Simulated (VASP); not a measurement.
# InGaO2 (R-3m) in VASP: single point with PBE

Aim: the single point of InGaO2 with PBE.

All numbers are computed with VASP 6.6.1; they aren't measurements. Logs are shortened: lines on timing, memory, paths and dates and some standing lists are left out, and cuts for length are marked.

## Step 1: Starting point

The structure is trigonal, space group R-3m (No. 166). Conventional cell: a = 3.040 Å, b = 3.040 Å, c = 19.861 Å, α = 90.00°, β = 90.00°, γ = 120.00°. In (site symmetry -3m) is surrounded by 2 O at 2.29 Å. Around Ga (site symmetry -3m) lie 6 O at 2.03 Å. O (site symmetry 3m) is surrounded by 3 Ga at 2.03 Å and 1 In at 2.29 Å.

The cell was built by a generator and needn't be a form met in nature.

## Step 2: Single point, PBE

INCAR reads:

```
SYSTEM = InGaO2
  ALGO = Fast
  EDIFF = 1E-5
  ENCUT = 520
  GGA = PE
  ISIF = 2
  ISMEAR = 0
  LASPH = .True.
  LCHARG = .False.
  LREAL = Auto
  LWAVE = .False.
  NELM = 80
  PREC = Normal
  SIGMA = 0.15
```

KPOINTS reads:

```
k-points
0
Gamma
  9 5 9
  0 0 0
```

POSCAR reads:

```
InGaO2
1.0
    1.5198190000      0.8774680000      6.6203700000
   -3.0396380000      1.7549360000     13.2407400000
    0.0000000000     -1.7549360000      6.6203700000
In Ga O
2 2 4
Direct
    0.0000000000      0.0000000000      0.0000000000
    0.0000000000      0.5000000000      0.0000000000
    0.5000000000      0.2500000000      0.5000000000
    0.5000000000      0.7500000000      0.5000000000
    0.1151800000      0.0575900000      0.1151800000
    0.1151800000      0.5575900000      0.1151800000
    0.8848200000      0.4424100000      0.8848200000
    0.8848200000      0.9424100000      0.8848200000
```

Potentials or basis: VASP PAW PBE potentials, release 64 (In_d, Ga_d, O).

Started as:

```
$ cat potpaw_PBE.64/In_d/POTCAR potpaw_PBE.64/Ga_d/POTCAR potpaw_PBE.64/O/POTCAR > POTCAR
$ mpirun -np 1 vasp_std > vasp.out
```

OUTCAR:

```text
SYSTEM = InGaO2
   EDIFF = 1E-5
   ENCUT = 520
   GGA = PE
   ISIF = 2
   ISMEAR = 0
   LASPH = .True.
   LREAL = Auto
   NELM = 80
   PREC = Normal

 ion  position               nearest neighbor table
   1  0.000  0.000  0.000-   5 2.29   8 2.29   2 3.04   2 3.04   2 3.04   2 3.04
   2  0.000  0.500  0.000-   6 2.29   7 2.29   1 3.04   1 3.04   1 3.04   1 3.04
   3  0.500  0.250  0.500-   6 2.03   8 2.03   5 2.03   7 2.03   7 2.03   5 2.03
   4  0.500  0.750  0.500-   5 2.03   7 2.03   6 2.03   8 2.03   8 2.03   6 2.03
   5  0.115  0.058  0.115-   4 2.03   3 2.03   3 2.03   1 2.29
   6  0.115  0.558  0.115-   3 2.03   4 2.03   4 2.03   2 2.29
   7  0.885  0.442  0.885-   4 2.03   3 2.03   3 2.03   2 2.29
   8  0.885  0.942  0.885-   3 2.03   4 2.03   4 2.03   1 2.29

  LATTYP: Found a base centered monoclinic cell.
 ALAT       =    13.3565338180
 B/A-ratio  =     0.2275768757
 C/A-ratio  =     0.3941746909
 COS(beta)  =    -0.1313915636

  Lattice vectors:

 A1 = (   0.0000000000,  -1.7549360000,   6.6203700000)
 A2 = (   1.5198190000,   0.8774680000,   6.6203700000)
 A3 = (  -4.5594570000,   2.6324040000,   0.0000000000)

Analysis of symmetry for initial positions (statically):
=====================================================================
 Subroutine PRICEL returns following result:

  LATTYP: Found a trigonal (rhomboedric) cell.
 ALAT       =     6.8490217419
 COS(alpha) =     0.9015180338

  Lattice vectors:

 A1 = (   1.5198190000,   0.8774680000,   6.6203700000)
 A2 = (  -1.5198190000,   0.8774680000,   6.6203700000)
 A3 = (   0.0000000000,  -1.7549360000,   6.6203700000)

   2 primitive cells build up your supercell.

 Routine SETGRP: Setting up the symmetry group for a
 base centered monoclinic supercell.

 Subroutine GETGRP returns: Found  4 space group operations
 (whereof  4 operations were pure point group operations)
 out of a pool of  4 trial point group operations.

The static configuration has the point symmetry C_2h.

Analysis of symmetry for dynamics (positions and initial velocities):
=====================================================================
 Subroutine PRICEL returns following result:

  LATTYP: Found a trigonal (rhomboedric) cell.
 ALAT       =     6.8490217419
 COS(alpha) =     0.9015180338

  Lattice vectors:

 A1 = (   1.5198190000,   0.8774680000,   6.6203700000)
 A2 = (  -1.5198190000,   0.8774680000,   6.6203700000)
 A3 = (   0.0000000000,  -1.7549360000,   6.6203700000)

   2 primitive cells build up your supercell.

 Routine SETGRP: Setting up the symmetry group for a
 base centered monoclinic supercell.

 Subroutine GETGRP returns: Found  4 space group operations
 (whereof  4 operations were pure point group operations)
 out of a pool of  4 trial point group operations.

The dynamic configuration has the point symmetry C_2h.

 Subroutine INISYM returns: Found  4 space group operations
 (whereof  4 operations are pure point group operations),
 and found     2 'primitive' translations

----------------------------------------------------------------------------------------

                                     Primitive cell

  volume of cell :      52.9733

  direct lattice vectors                    reciprocal lattice vectors
     1.519819000  0.877468000  6.620370000     0.328986544  0.189940450  0.050349653
    -1.519819000  0.877468000  6.620370000    -0.328986544  0.189940450  0.050349653
     0.000000000 -1.754936000  6.620370000     0.000000000 -0.379880900  0.050349653

  length of vectors
     6.849021742  6.849021742  6.849021777     0.383203090  0.383203090  0.383203060

  position of ions in fractional coordinates (direct lattice)
     0.000000000  0.000000000  0.000000000
     0.500000000  0.500000000  0.500000000
     0.115180000  0.115180000  0.115180000
     0.884820000  0.884820000  0.884820000

  ion indices of the primitive-cell ions
   primitive index   ion index
                 1           1
                 2           3
                 3           5
                 4           8

----------------------------------------------------------------------------------------

 KPOINTS: k-points

Automatic generation of k-mesh.
 Grid dimensions read from file:
 generate k-points for:    9    5    9

 Generating k-lattice:

  Cartesian coordinates                     Fractional coordinates (reciprocal lattice)
     0.036554060  0.021104494  0.005594406     0.111111111 -0.000000000 -0.000000000
    -0.032898654  0.018994045  0.005034965     0.000000000  0.200000000 -0.000000000
     0.000000000 -0.042208989  0.005594406    -0.000000000 -0.000000000  0.111111111

  Length of vectors
     0.042578121  0.038320309  0.042578118

  Shift w.r.t. Gamma in fractional coordinates (k-lattice)
     0.000000000  0.000000000  0.000000000

 Subroutine IBZKPT returns following result:
 ===========================================

 Found    115 irreducible k-points:

 Following reciprocal coordinates:
            Coordinates               Weight
  0.000000  0.000000  0.000000      1.000000
  0.111111 -0.000000  0.000000      4.000000
  0.222222 -0.000000  0.000000      4.000000
  0.333333  0.000000  0.000000      4.000000
  0.444444 -0.000000  0.000000      4.000000
 -0.000000  0.200000  0.000000      2.000000
[... 16 lines left out ...]
 -0.111111  0.400000  0.000000      4.000000
  0.111111  0.000000  0.111111      2.000000
 [... further k-points ...]
   k-points           NKPTS =    115   k-points in BZ     NKDIM =    115   number of bands    NBANDS=     45
   number of dos      NEDOS =    301   number of ions     NIONS =      8
   total plane-waves  NPLWV = 128000
   dimension x,y,z NGX =    40 NGY =   80 NGZ =   40
   dimension x,y,z NGXF=    80 NGYF=  160 NGZF=   80
   ions per type =               2   2   4
   NGX,Y,Z   is equivalent  to a cutoff of   9.71,  9.71,  9.71 a.u.
   NGXF,Y,Z  is equivalent  to a cutoff of  19.42, 19.42, 19.42 a.u.
 SYSTEM =  InGaO2
   PREC   = normal    normal or accurate (medium, high low for compatibility)
   ISTART =      0    job   : 0-new  1-cont  2-samecut
   ICHARG =      2    charge: 1-file 2-atom 10-const
   ISPIN  =      1    spin polarized calculation?
   LNONCOLLINEAR =      F non collinear calculations
   LSORBIT =      F    spin-orbit coupling
   LASPH  =      T    aspherical Exc in radial PAW
   ENCUT  =  520.0 eV  38.22 Ry    6.18 a.u.  12.73 25.47 12.73*2*pi/ulx,y,z
   NELM   =     80;   NELMIN=  2; NELMDL= -5     # of ELM steps
   EDIFF  = 0.1E-04   stopping-criterion for ELM
   LREAL  =      T    real-space projection
   EDIFFG = 0.1E-03   stopping-criterion for IOM
   NSW    =      0    number of steps for IOM
   IBRION =     -1    ionic relax: 0-MD 1-quasi-New 2-CG
   NFREE  =      0    steps in history (QN), initial steepest desc. (CG)
   ISIF   =      2    stress and relaxation
   ISYM   =      2    0-nonsym 1-usesym 2-fastsym
   POTIM  = 0.5000    time-step for ionic-motion
   TEBEG  =    0.0;   TEEND  =   0.0 temperature during run
   PSTRESS=    0.0 pullay stress
   NELECT =      76.0000    total number of electrons
   NUPDOWN=      -1.0000    fix difference up-down
   EMIN   =  10.00;   EMAX   =-10.00  energy-range for DOS
   EFERMI =   0.00;   METHOD = LEGACY
   ISMEAR =     0;   SIGMA  =   0.15  broadening in eV -4-tet -1-fermi 0-gaus
   EFERMI_NEDOS =   21; number of points for ismear=-14 and -15
   IALGO  =     68    algorithm
   IMIX   =      4    mixing-type and parameters
     AMIX     =   0.40;   BMIX     =  1.00
     AMIX_MAG =   1.60;   BMIX_MAG =  1.00
  volume/ion in A,a.u.               =      13.24        89.37
  Fermi-wavevector in a.u.,A,eV,Ry     =   1.465493  2.769381 29.220829  2.147670
  Thomas-Fermi vector in A             =   2.581343
   LORBIT       =      0    0 simple, 1 ext, 2 COOP (PROOUT), +10 PAW based schemes
   GGA     = PE    functional components
   LHFCALC =     F    Hartree Fock is set to
   AEXX    =    0.0000 exact exchange contribution
   IVDW    =     0    specifies the selected vdW correction
   LEPSILON=     F    determine dielectric tensor
   LRPA    =     F    only Hartree local field effects (RPA)
 non-spin polarized calculation
 RMM-DIIS sequential band-by-band and
 Gauss-broadening in eV      SIGMA  =   0.15
  energy-cutoff  :      520.00
  volume of cell :      105.95
 maximum number of plane-waves:      2875
   NGX = 25   NGY = 51   NGZ = 25

 number of electron      76.0000040 magnetization

 Free energy of the ion-electron system (eV)
  ---------------------------------------------------
  ext. energy  EPLUGINS =         0.00000000
  ---------------------------------------------------
  free energy    TOTEN  =       -42.04441023 eV

  energy without entropy =      -42.03920762  energy(sigma->0) =      -42.04180892

 E-fermi :   6.9824     XC(G=0): -11.2653

 val. band max:        6.9821164182   @ k =  -0.4444   0.2000  -0.0000
 cond. band min:       7.0324091401   @ k =  -0.4444   0.0000   0.1111
 fundamental gap:      0.0502927218
 Fermi energy:         6.9824257630

 k-point     1 :       0.0000    0.0000    0.0000
  band No.  band energies     occupation
      1     -13.2429      2.00000
      2     -11.8464      2.00000
      3     -11.8260      2.00000
      4     -11.4879      2.00000
      5      -8.2293      2.00000
      6      -8.0152      2.00000
[... 37 lines left out ...]
     44      14.1375      0.00000
     45      15.5040      0.00000

 k-point     2 :       0.1111   -0.0000    0.0000
  band No.  band energies     occupation
      1     -13.1197      2.00000
      2     -11.9243      2.00000
      3     -11.7526      2.00000
      4     -11.5067      2.00000
      5      -8.1460      2.00000
      6      -7.9884      2.00000
[... 37 lines left out ...]
     44      13.8082      0.00000
     45      14.4855      0.00000

 k-point     3 :       0.2222   -0.0000    0.0000
  band No.  band energies     occupation
      1     -12.7849      2.00000
      2     -11.9760      2.00000
      3     -11.7048      2.00000
      4     -11.5580      2.00000
      5      -8.0615      2.00000
      6      -7.9645      2.00000
[... 37 lines left out ...]
     44      13.4058      0.00000
     45      14.8734      0.00000

 k-point     4 :       0.3333    0.0000    0.0000
  band No.  band energies     occupation
      1     -12.3464      2.00000
      2     -11.9715      2.00000
      3     -11.7021      2.00000
      4     -11.6331      2.00000
      5      -8.1567      2.00000
      6      -8.0565      2.00000
[... 901 lines left out ...]
     44      12.4593      0.00000
     45      12.7157      0.00000

 k-point    23 :      -0.1111    0.4000    0.0000
  band No.  band energies     occupation
      1     -12.6215      2.00000
      2     -12.5939      2.00000
      3     -11.5928      2.00000
      4     -11.5769      2.00000
      5      -8.0362      2.00000
      6      -8.0279      2.00000
[... 37 lines left out ...]
     44      13.1454      0.00000
     45      14.7491      0.00000

 k-point    24 :       0.1111    0.0000    0.1111
  band No.  band energies     occupation
      1     -13.1171      2.00000
      2     -12.1076      2.00000
      3     -11.7195      2.00000
      4     -11.5121      2.00000
      5      -8.1957      2.00000
      6      -7.9885      2.00000
[... 37 lines left out ...]
     44      13.7168      0.00000
     45      14.3006      0.00000

 [... further k-points ...]

------------------------ aborting loop because EDIFF is reached ----------------------------------------

  FORCE on cell =-STRESS in cart. coord.  units (eV):
  Direction    XX          YY          ZZ          XY          YZ          ZX
  --------------------------------------------------------------------------------------
  -------------------------------------------------------------------------------------
  Total        0.0891447      0.0469393      0.1372972     -0.0365510     -0.0018008      0.0031192
  in kB        1.3480918      0.7098397      2.0762785     -0.5527428     -0.0272332      0.0471708
  external PRESSURE =       1.3780700 kB  Pullay stress =       0.0000000 kB

 VOLUME and BASIS-vectors are now :
 -----------------------------------------------------------------------------
  energy-cutoff  :      520.00
  volume of cell :      105.95
      direct lattice vectors                 reciprocal lattice vectors
     1.519819000  0.877468000  6.620370000     0.328986544  0.189940450  0.050349653
    -3.039638000  1.754936000 13.240740000    -0.164493272  0.094970225  0.025174827
     0.000000000 -1.754936000  6.620370000     0.000000000 -0.379880900  0.050349653

 POSITION                                       TOTAL-FORCE (eV/Angst)
 -----------------------------------------------------------------------------------
      0.00000      0.00000      0.00000         0.000000      0.000000      0.000000
     -1.51982      0.87747      6.62037        -0.000000     -0.000000     -0.000000
      0.00000      0.00000      9.93056         0.000000     -0.000000     -0.000000
     -1.51982      0.87747     16.55092        -0.000000      0.000000      0.000000
      0.00000     -0.00000      2.28760         0.002042     -0.001179      0.002945
     -1.51982      0.87747      8.90797         0.002042     -0.001179      0.002945
     -0.00000      0.00000     17.57351        -0.002042      0.001179     -0.002945
     -1.51982      0.87747     24.19388        -0.002042      0.001179     -0.002945
 -----------------------------------------------------------------------------------
    total drift:                               -0.000000      0.000000     -0.000000

  FREE ENERGIE OF THE ION-ELECTRON SYSTEM (eV)
  ---------------------------------------------------
  free  energy   TOTEN  =       -42.0444102323 eV

  energy  without entropy=      -42.0392076171  energy(sigma->0) =      -42.04180892
```

Wall time 26 min (1 thread of Intel Xeon 6975P-C (Granite Rapids), shared host); peak memory 0.57 GiB.

Results:

| Property | Result |
| --- | --- |
| Free energy | -42.0444 eV |
| Pressure | 0.1 GPa |
| Largest force | 0.004 eV/Å |
| Band gap on the k mesh | none (metal or under the smearing width) |

Forces on the atoms (eV/Å):
```
In   0.000  0.000  0.000
In   0.000  0.000  0.000
Ga   0.000  0.000  0.000
Ga   0.000  0.000  0.000
O    0.002 -0.001  0.003
O    0.002 -0.001  0.003
O   -0.002  0.001 -0.003
O   -0.002  0.001 -0.003
```

The «fundamental gap» in VASP's log is the distance between the sampled levels on either side of the Fermi energy, which even a metal has on a finite mesh.

Follow-up:

The output of the VASP run above holds a warning:

```
You have a (more or less) 'small supercell' and for smaller cells
it is recommended to use the reciprocal-space projection scheme!
The real-space optimization is not efficient for small cells and it
is also less accurate ...
Therefore, set LREAL=.FALSE. in the INCAR file.
```

LREAL = Auto evaluates the projectors on a real-space grid. That approximation is meant to save time in large cells, and LREAL = .FALSE. avoids its error.

The run was repeated with this line in the INCAR, all else as before:

```
LREAL = .FALSE.
```

The warning no longer appears.

|  | first run | second run |
| --- | --- | --- |
| energy per atom, σ → 0 (eV) | -5.2552 | -5.2553 |
| pressure (GPa) | 0.14 | 0.13 |
| largest force on an atom (eV/Å) | 0.004 | 0.006 |

Here the changes are small in absolute terms, which could only be known by checking.

Both runs used VASP 6.6.1, the later one in a build with local bug fixes. The second took 18 min on one core of an Intel Xeon 6975P-C, on a shared host.
